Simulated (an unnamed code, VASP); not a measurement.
# Cs2AgBiF6: VASP beside the unnamed code, part 2 of 2

Wanted: the spread between two codes on one cell, functional and k mesh. The cell is taken from a series of runs on this material, whose earlier steps may have relaxed, scaled, displaced or heated it; both programs get it as it stands.

VASP 6.6.1 and the unnamed code.

So far: The structure; VASP: G0W0 gap, HSE06 form with 10 % exact exchange, screening 0.2078 1/A.

In doubt: one-shot GW on d or f shells is unsure, so the values of those runs are not to be relied on.

**3. The unnamed code: G0W0 gap, HSE06 form with 10 % exact exchange, screening 0.2078 1/A**

Level of this step: the unnamed code beside VASP: G0W0 on Kohn-Sham DFT, plane waves, HSE06 form with 10 % exact exchange, screening 0.2078 1/A (unnamed code).

The unnamed code runs on its PAW soft_1 files.

The same cell, functional and mesh now go to the unnamed code, which takes its cutoff from its data sets.

File input.yaml:

```yaml
crystal:
  lattice:
    - [0.0, 4.6740694725, 4.6740694725]
    - [4.6740694725, 0.0, 4.6740694725]
    - [4.6740694725, 4.6740694725, 0.0]
  atoms:
    - { symbol: Cs, position: [0.75, 0.75, 0.75] }
    - { symbol: Cs, position: [0.25, 0.25, 0.25] }
    - { symbol: Ag, position: [0.5, 0.5, 0.5] }
    - { symbol: Bi, position: [0.0, 0.0, 0.0] }
    - { symbol: F, position: [0.75872864, 0.24127136, 0.24127136] }
    - { symbol: F, position: [0.24127136, 0.24127136, 0.75872864] }
    - { symbol: F, position: [0.24127136, 0.75872864, 0.75872864] }
    - { symbol: F, position: [0.24127136, 0.75872864, 0.24127136] }
    - { symbol: F, position: [0.75872864, 0.24127136, 0.75872864] }
    - { symbol: F, position: [0.75872864, 0.75872864, 0.24127136] }
kpoints:
  mp_grid: { grid: [2, 2, 2] }
hamiltonian:
  xc:
    exchange: pbe
    correlation: pbe
    exx: { coeff: 0.1, omega: 0.2078 }
  pseudopotentials: { kind: paw, paw: { folder: soft_1 } }
scf:
  occupations: { method: fixed }
gw:
  n_empty_bands: 851
  ecut_chi: 150.0
  qp_bands: [v3, c3]
  qp_kpoints: band_edges
  screening: { model: contour_deformation }
```

On the command line:

```sh
dft run input.yaml --threads 2 --pin off --max-ram 92160MiB --backend cuda --events-out ev --progress --plain --runs-dir out --devices 1 --max-vram 13GiB
```

Numbers of over 12 decimals in the logs are rounded to 6 here.

The program printed:

```text
GPUs: using 1 of 1 available (devices: 1).
Engine: dft, x86_64-unknown-linux-gnu
Pseudopotentials: kind: paw
Pseudopotential: Cs, paw, valence charge 9, recommended cutoff 420 eV (normal), soft_1/Cs.paw
Pseudopotential: Ag, paw, valence charge 19, recommended cutoff 420 eV (normal), soft_1/Ag.paw
Pseudopotential: Bi, paw, valence charge 15, recommended cutoff 420 eV (normal), soft_1/Bi.paw
Pseudopotential: F, paw, valence charge 7, recommended cutoff 420 eV (normal), soft_1/F.paw
Functional definition: unnamed
  parameter a_1 = 0.1
  parameter omega_1 = 0.2078/angstrom
  exchange = pbe_x + (-a_1)*pbe_x_sr(omega_1) + a_1*exact_x_sr(omega_1)
  correlation = pbe_c
davidson cushion auto → on  (no smearing: the cushion is to keep the highest requested band from converging to the state above it; pin scf.eigensolver.cushion to override)
device memory: the entry about to start is reckoned to put 2.7 GiB on a device that reports 39.2 GiB free (of which the cap on the GPU budget leaves the run 13.0 GiB)
GPU FFT provider: cuFFT
GPU libraries: cuBLAS 13.8.2, cuFFT 12.4.0, cuSOLVER 12.3.4
Crystal: 10 atoms, lattice volume = 204.228 Å³
Basis set: ecut = 420 eV, 4015 PW (Γ)
Bands: 57, of which v1, the nominal top of the filled ones, is band 47 counted from 1 (46 counted from 0)
Symmetry: 48 space group operations
Space group: Fm-3m (ITA 225), of the structure as read, at distance tolerance 5.9e-5 Å
k-points: 3 of 8
Non-local potential: Cs, projectors of the file, l = 0: 3, l = 1: 2, l = 2: 2, l = 3: 2
Non-local potential: Ag, projectors of the file, l = 0: 3, l = 1: 2, l = 2: 2, l = 3: 1
Non-local potential: Bi, projectors of the file, l = 0: 2, l = 1: 2, l = 2: 2, l = 3: 1
Non-local potential: F, projectors of the file, l = 0: 2, l = 1: 2, l = 2: 1
PAW form: soft (Blöchl's): semilocal exchange-correlation on the pseudo side does not see the compensation charge
PAW frozen core: Cs, regenerated for the run's functional, and the local potential with it (the file was generated under x = pbe(κ = 0.804, μ = 0.219515), c = pbe(β = 0.066725))
PAW frozen core: Ag, regenerated for the run's functional, and the local potential with it (the file was generated under x = pbe(κ = 0.804, μ = 0.219515), c = pbe(β = 0.066725))
PAW frozen core: Bi, regenerated for the run's functional, and the local potential with it (the file was generated under x = pbe(κ = 0.804, μ = 0.219515), c = pbe(β = 0.066725))
PAW frozen core: F, regenerated for the run's functional, and the local potential with it (the file was generated under x = pbe(κ = 0.804, μ = 0.219515), c = pbe(β = 0.066725))
PAW one-centre angular grid: Cs, 194 points (default); XC on 96 Gauss nodes
PAW one-centre angular grid: Ag, 590 points (default); XC on 96 Gauss nodes
PAW one-centre angular grid: Bi, 590 points (default); XC on 64 Gauss nodes
PAW one-centre angular grid: F, 110 points (default); XC on 64 Gauss nodes
Initial density: superposition of atomic densities (chi_scale 0.1, normalization cell, long waves kept (reshape's long-wave potential 0.01 eV rms))
Initial wavefunctions: pseudopotential atomic-orbital guess
GPU buffer pool allocated for 91125 grid points (all kernels)
GPU transforms: local potential and band sums: pruned to the plane-wave sphere, on 45×45×45
Functional: x = pbe(κ = 0.804, μ = 0.219515), c = pbe(β = 0.066725), warm-up for x = pbe(κ = 0.804, μ = 0.219515) + 0.1 (exact − pbe) at short range (hse, ω = 0.2078 Å⁻¹), c = pbe(β = 0.066725)
SCF iter   1: F=—  HF=-36200.651101 eV  |F-HF|=—  |Δ(HF+E_count)|=         —  Δρ=1.58e-1  dr2=4.61e1  ethr=1.00e-1  ⟨swp⟩=7.3  Hψ=592  notcnv=0
preconditioner: auto → none  [insulator: Δε(μ)=1.100 eV  Ē_g=12.291 eV  n_scr=58 (ndim 8)  ℏωp=22.0 eV  f_vac=0.019]
SCF iter   2: F=—  HF=-36193.940999 eV  |F-HF|=—  |Δ(HF+E_count)|=    6.71e0  Δρ=1.26e-1  dr2=2.13e1  ethr=4.90e-2  ⟨swp⟩=4.7  Hψ=509  notcnv=0  defer=1
iter 3 solved again at ethr=4.79e-4 eV; its pass at ethr=2.27e-2 eV (dr2=4.51e-1 eV) is discarded
SCF iter   3: F=—  HF=-36187.980707 eV  |F-HF|=—  |Δ(HF+E_count)|=    5.96e0  Δρ=1.69e-2  dr2=4.31e-1  ethr=4.79e-4  ⟨swp⟩=4.3  Hψ=874  notcnv=0
SCF iter   4: F=—  HF=-36188.085202 eV  |F-HF|=—  |Δ(HF+E_count)|=   1.04e-1  Δρ=1.06e-2  dr2=1.55e-1  ethr=4.59e-4  ⟨swp⟩=4.3  Hψ=508  notcnv=0
SCF iter   5: F=—  HF=-36188.044092 eV  |F-HF|=—  |Δ(HF+E_count)|=   4.11e-2  Δρ=2.08e-3  dr2=6.43e-3  ethr=1.65e-4  ⟨swp⟩=3.0  Hψ=445  notcnv=0
SCF iter   6: F=-36188.049313 eV  HF=-36188.049060 eV  |F-HF|=2.53e-4  |Δ(HF+E_count)|=   4.97e-3  Δρ=5.87e-4  dr2=4.56e-4  ethr=6.84e-6  ⟨swp⟩=5.0  Hψ=486  notcnv=0
SCF 1 stopped early in 6 iterations: F = -36188.049313 eV  dr2 = 4.56e-4
  greatest PAW one-centre occupation: 1.000 electrons in one spin orbital (limit 2), on the Ag atom at site 2 (counted from 0), in its partial waves of l = 0
[...]
GPU transforms: local potential and band sums: pruned to the plane-wave sphere, on 45×45×45
Functional: x = pbe(κ = 0.804, μ = 0.219515) + 0.1 (exact − pbe) at short range (hse, ω = 0.2078 Å⁻¹), c = pbe(β = 0.066725)
[...]
GPU buffer pool allocated for 91125 grid points (all kernels)
GPU transforms: local potential and band sums: pruned to the plane-wave sphere, on 45×45×45
Exchange kernel: α = 0.1000, screened, ω = 0.2078 Å⁻¹, Wigner–Seitz truncation, v(0) = 984.8014 eV·Å³, q-mesh 2×2×2, nearest image of the exchange supercell L = 13.22 Å, pair-density grid 25×25×25, without the augmentation charges, whose exchange is taken in its separable form by FFT convolution over the k-point mesh (sized by the pseudopotential files, 40×40×40 at the most), smooth part of the exact exchange by density-matrix convolution in up to 1.49 GiB of GPU memory as planned if the GPU has room (build and FFT work areas not counted)
Frozen-core exchange: fock
SCF iter   1: F=—  HF=-36194.106073 eV  |F-HF|=—  |Δ(HF+E_count)|=         —  Δρ=2.08e-5  dr2=4.07e-7  ethr=2.10e-8  ⟨swp⟩=3.0  Hψ=396  notcnv=0
preconditioner: auto → none  [insulator: Δε(μ)=3.328 eV  Ē_g=16.353 eV  n_scr=58 (ndim 8)  ℏωp=24.1 eV  f_vac=0.074]
iter 2 solved again at ethr=2.97e-11 eV; its pass at ethr=4.30e-10 eV (dr2=2.79e-8 eV) is discarded
SCF iter   2: F=-36194.106073 eV  HF=-36194.106073 eV  |F-HF|=1.41e-8  |Δ(HF+E_count)|=   2.30e-8  Δρ=5.46e-6  dr2=2.88e-8  ethr=2.97e-11  ⟨swp⟩=4.0  Hψ=941  notcnv=0  defer=1
SCF 3 converged in 2 iterations: F = -36194.106073 eV  dr2 = 2.88e-8
hybrid outer 2: dexx = +2.676e-8 eV, tail = 6.17e-8 eV, Δε = 6.88e-4 eV (about 1.05e-4 eV left of the loop's levels)
device memory: the entry about to start is reckoned to put 5.3 GiB on a device that reports 39.1 GiB free (of which the cap on the GPU budget leaves the run 13.0 GiB)
NSCF: frozen V_eff on 3 k-points
Exchange-term sweep: 0 of 3 (spin, k) points
Exchange-term sweep: 1 of 3 (spin, k) points
Exchange-term sweep: 2 of 3 (spin, k) points
Exchange-term sweep: 3 of 3 (spin, k) points
G₀W₀ screening: q 1/3
[... further progress lines ...]
device memory: the entry about to start is reckoned to put 1.3 GiB on a device that reports 44.7 GiB free (of which the cap on the GPU budget leaves the run 13.0 GiB)
NSCF: frozen V_eff on 1 k-points
device memory: the entry about to start is reckoned to put 1.3 GiB on a device that reports 44.7 GiB free (of which the cap on the GPU budget leaves the run 13.0 GiB)
NSCF: frozen V_eff on 1 k-points
hybrid SCF converged: 2 outer / 7 inner (+6 warm-up), last move |dexx| = 2.68e-8 eV, tail = 6.17e-8 eV
Stability not checked: this state was not tested for a lower state beside it, because the functional holds exact exchange (a hybrid, or Hartree-Fock), whose exchange loop this test does not read (fock_operator; see scf.lower_state_search)
Free energy (F): -36194.106073 eV
Frozen-core exchange: fock
Harris-Foulkes:  -36194.106073 eV  (|F-HF|=1.41e-8)
Internal energy: -36194.106073 eV  (E = F + TS)
E sigma→0 (E₀):  -36194.106073 eV
Fermi energy:    5.617379 eV
--- Per-component energies (eV) ---
  E_band       = -844.739747
  E_kinetic    = 2199.890167
  E_local      = -9616.345291  (includes V_loc(G=0)·N_el)
  E_nonlocal   = 1009.792048
  E_hartree    = 4046.831654
  E_xc         = -1045.154922
  E_vxc        = -1105.861443  (∫ρ·V_xc dr)
  E_exx        = -122.604943  (= α·E_x^exact, valence–valence)
  E_paw        = -25942.116468  (= ΣΔE_a)
  E_vpaw       = -1180.661611  (= ΣTr[D̂ρ^β])
  E_aug_tail   = 0.004659  (compensation charges beyond the density's cutoff)
  E_ewald      = -6724.034761
  E_core_change = -0.368216  (= ΣΔE_core)
  E_smearing   = -0.000000  (= −TS)
  E_closure    = -0.000000  (closes the sum)
  Σ components = -36194.106073   (vs F -36194.106073, Δ=0.00e0)
--- Band table (eV) ---
  k-point 0: bands = [... 43 lower, 4.0688, 4.0688, 4.9384, 4.9384, 9.6494, 9.6494, 9.6494, 10.0530]
  k-point 1: bands = [... 43 lower, 4.0907, 4.0907, 4.6397, 4.6397, 8.9454, 10.5572, 10.5572, 12.0660]
  k-point 2: bands = [... 43 lower, 4.1332, 4.1332, 4.9410, 5.6174, 10.0469, 10.4435, 10.5199, 10.5199]
  guard bands above this table: 6 of the run's 57 bands. The solve was not asked for them (output.publish_guard_bands: true or output.eigenvalues: true publishes all)
--- G₀W₀: contour deformation, 6 samples at zero and on the imaginary axis and 1 off it, 8 q-points, 851 empty bands' worth ---
  eigenvalues of the whole cell's RPA ε∞ on this k-mesh (on a slab, of 1 + 4πα/V) = 2.6444, 2.6444, 2.6444; static W/v taken at q = 0 is 0.378151
  bands read: the sum over 898 bands ends inside a degenerate multiplet in 2 slots, whose members it reads at an even weight; the widest, k=0: bands 898 to 900 (counted from 1) at 1/3 each
  gw.qp_kpoints: band_edges: 3 of 3 stored k-points solved, in 1 pass; an edge of the gap read off the rows below is read off those points alone
    ik  band        ε_KS         Σx   Σc(E_QP)       V_xc       Z   E_QP_lin       E_QP  E_QP is
     0    45      4.0688   -34.8907     4.7952   -28.7121  0.7698     2.6433     2.6854  root
     0    46      4.9384   -35.9986     4.8480   -29.9205  0.7731     3.6791     3.7082  root
     0    47      4.9384   -35.9986     4.8480   -29.9205  0.7731     3.6791     3.7082  root
     0    48      9.6494    -8.8452    -3.2698   -13.0040  0.8432    10.5463    10.5384  root
     0    49      9.6494    -8.8452    -3.2698   -13.0040  0.8432    10.5463    10.5384  root
     0    50      9.6494    -8.8452    -3.2698   -13.0040  0.8432    10.5463    10.5384  root
     1    45      4.0907   -34.9415     4.8080   -28.7582  0.7698     2.6740     2.7154  root
     1    46      4.6397   -35.3425     4.7717   -29.2930  0.7704     3.3265     3.3620  root
     1    47      4.6397   -35.3425     4.7717   -29.2930  0.7704     3.3265     3.3620  root
     1    48      8.9454    -8.8062    -3.5733   -13.2178  0.8428     9.7905     9.7837  root
     1    49     10.5572   -11.8583    -3.1063   -16.0573  0.8267    11.6646    11.6499  root
     1    50     10.5572   -11.8583    -3.1063   -16.0573  0.8267    11.6646    11.6499  root
     2    45      4.1332   -35.1007     4.8438   -28.8931  0.7698     2.7296     2.7695  root
     2    46      4.9410   -36.0268     4.8524   -29.9437  0.7731     3.6812     3.7103  root
     2    47      5.6174   -34.0172     4.1133   -28.8783  0.7845     4.5766     4.5918  root
     2    48     10.0469   -10.5539    -3.0645   -14.6080  0.8351    11.0469    11.0366  root
     2    49     10.4435    -8.9930    -3.8307   -13.7505  0.8260    11.3817    11.3704  root
     2    50     10.5199   -11.4833    -3.2941   -15.8656  0.8269    11.6229    11.6081  root
```

The job ended after 50 s (1 × NVIDIA H100 80GB HBM3 (shared by up to 6 runs) with 2 threads of AMD EPYC 7R13 (Zen 3), shared host; peak memory 1.8 GiB).

**4. Comparison**

Known differences besides the potentials themselves: exact exchange at q = 0 is treated differently, which shows on coarse meshes; VASP keeps PBE cores, the unnamed code makes them for the functional; fixed occupations in the unnamed code, narrow Gaussian smearing in VASP; the data sets hold 94 valence electrons in the unnamed code (on its PAW soft_1 files) and 96 in VASP; the cutoff is 420 eV in the unnamed code and 520 eV in VASP; the unnamed code integrates over frequency by contour deformation, VASP on a grid of NOMEGA points; the unnamed code's G0W0 levels solve the quasiparticle equation, VASP's are linearised. Total energies have different zeros and are not compared.

The two programs side by side:

| quantity | unnamed code | VASP | difference |
| --- | --- | --- | --- |
| G0W0 gap on the mesh (eV) | 5.19 | 6.07 | -0.88 |
| Kohn-Sham gap under it (eV) | 3.33 | 4.34 | -1.01 |

**5. Results**

| Quantity | Value |
| --- | --- |
| difference in G0W0 gap on the mesh (G0W0 gap, HSE06 form with 10 % exact exchange, screening 0.2078 1/A) | -0.88 eV |

In words: The difference in G0W0 gap on the mesh is -0.88 eV (G0W0 gap, HSE06 form with 10 % exact exchange, screening 0.2078 1/A). The data sets hold unlike numbers of valence electrons (94 in the unnamed code and 96 in VASP), so part of the differences may come from the potentials. What causes the difference of the G0W0 gap, HSE06 form with 10 % exact exchange, screening 0.2078 1/A pair stays open here. How closely two codes agree says nothing of how well the functional describes the real material.

**Correction: the share of exact exchange, and the frequency grid**

The main run discussed here is from an earlier part, so its input isn't shown above.

The two programs did not start from the same functional. The comparison was meant to have 10 % exact exchange, as the headings say and as the unnamed code was given, but the INCAR of VASP's G0W0 run has AEXX = 0.25. That is a valid input, so VASP had no reason to object, and the first comparison says nothing about the programs. The ground state, the empty bands and the GW step all have to be run again with the right share.

The frequency grid is coarse too. With NOMEGA = 64 and the range left to VASP, the grid reaches 334 eV, and near 10 eV its points lie 1.80 eV apart. Unless CSHIFT is set, fewer frequencies also mean a wider broadening of the response, and a wide broadening shifts the quasiparticle levels.

The rerun takes more frequencies, sets the end of the grid's dense part (OMEGAMAX), and fixes CSHIFT so that grid and broadening can be tested one at a time. After a fresh ground state and empty bands, the GW step runs with these changes:

```diff
-AEXX = 0.25
+AEXX = 0.1
-HFSCREEN = 0.2
+HFSCREEN = 0.2078
-NOMEGA = 64
+NOMEGA = 384
+MAXMEM = 1400
+OMEGAMAX = 30
+CSHIFT = 0.2
```

MAXMEM only caps each rank's memory. Started by `mpirun -np 31 vasp_std`, it gives these band edges in OUTCAR:

```text
 k-point   3 :       0.5000    0.5000    0.0000
  band No.  KS-energies  QP-energies   sigma(KS)   V_xc(KS)     V^pw_x(r,r')   Z            occupation Imag(sigma)
    ...
     48       1.7290       0.6725     -26.3562     -25.0281     -30.1597       0.7955       2.0000       0.0395
    ...
 k-point   2 :       0.5000    0.0000    0.0000
  band No.  KS-energies  QP-energies   sigma(KS)   V_xc(KS)     V^pw_x(r,r')   Z            occupation Imag(sigma)
    ...
     49       5.0533       5.9015     -10.4012     -11.4127      -7.0002       0.8384       0.0000      -0.0302
```

The series that tests it:

| run | NOMEGA | OMEGAMAX (eV) | CSHIFT (eV) | spacing near 10 eV (eV) | gap (eV) |
| --- | --- | --- | --- | --- | --- |
| first run | 64 | default | default | 1.80 | 6.072 |
| with AEXX mended | 64 | default | default | 1.59 | 5.709 |
| test | 192 | 30 | 0.4 | 0.30 | 5.227 |
| test | 192 | 30 | 0.2 | 0.30 | 5.225 |
| rerun | 384 | 30 | 0.2 | 0.15 | 5.229 |

Doubling the grid from 192 to 384 points moves the gap by 4 meV. Halving the broadening from 0.4 to 0.2 eV moves it by 2 meV. The rerun is thus converged in the frequency integration to about 0.02 eV. The first run was on 1 × NVIDIA H100 80GB HBM3 (shared with other runs) with 1 MPI rank × 3 threads of AMD EPYC 7R13 (Zen 3), shared host. The new runs used another build of VASP 6.6.1, on 31 MPI ranks of AMD EPYC (Zen 4) in a virtual machine, shared host.

The quasiparticle gap on this mesh is 5.23 eV, not 6.07 eV: the first set-up put it 0.84 eV (16 %) too high. Convergence in the bands, the response cutoff and the k mesh is a separate matter, which this test doesn't settle.

Beside the unnamed code, whose run is unchanged:

| quantity (eV) | unnamed code | VASP, first | VASP, rerun | difference, first | difference, rerun |
| --- | --- | --- | --- | --- | --- |
| G0W0 gap | 5.19 | 6.07 | 5.23 | -0.88 | -0.04 |
| starting gap | 3.33 | 4.34 | 3.32 | -1.01 | 0.00 |

The two programs' G0W0 gaps were 0.88 eV apart, and now are 0.04 eV apart. Most of the first difference came from VASP's set-up.

[Lines on the potential files, build, host, timing and source positions are cut from VASP's logs without a mark.]

[Logs are printed without paths, hosts, clocks, repeated set-up lines and the standing remarks that a program may print on its own settings, such as how far it seeks lower states.]

[Hosts, paths, dates, database ids (printed as entryN), source tags and the programs' standing remarks are cut or masked in the printed files.]

[VASP runs that did not converge can be left out without a line of their own.]
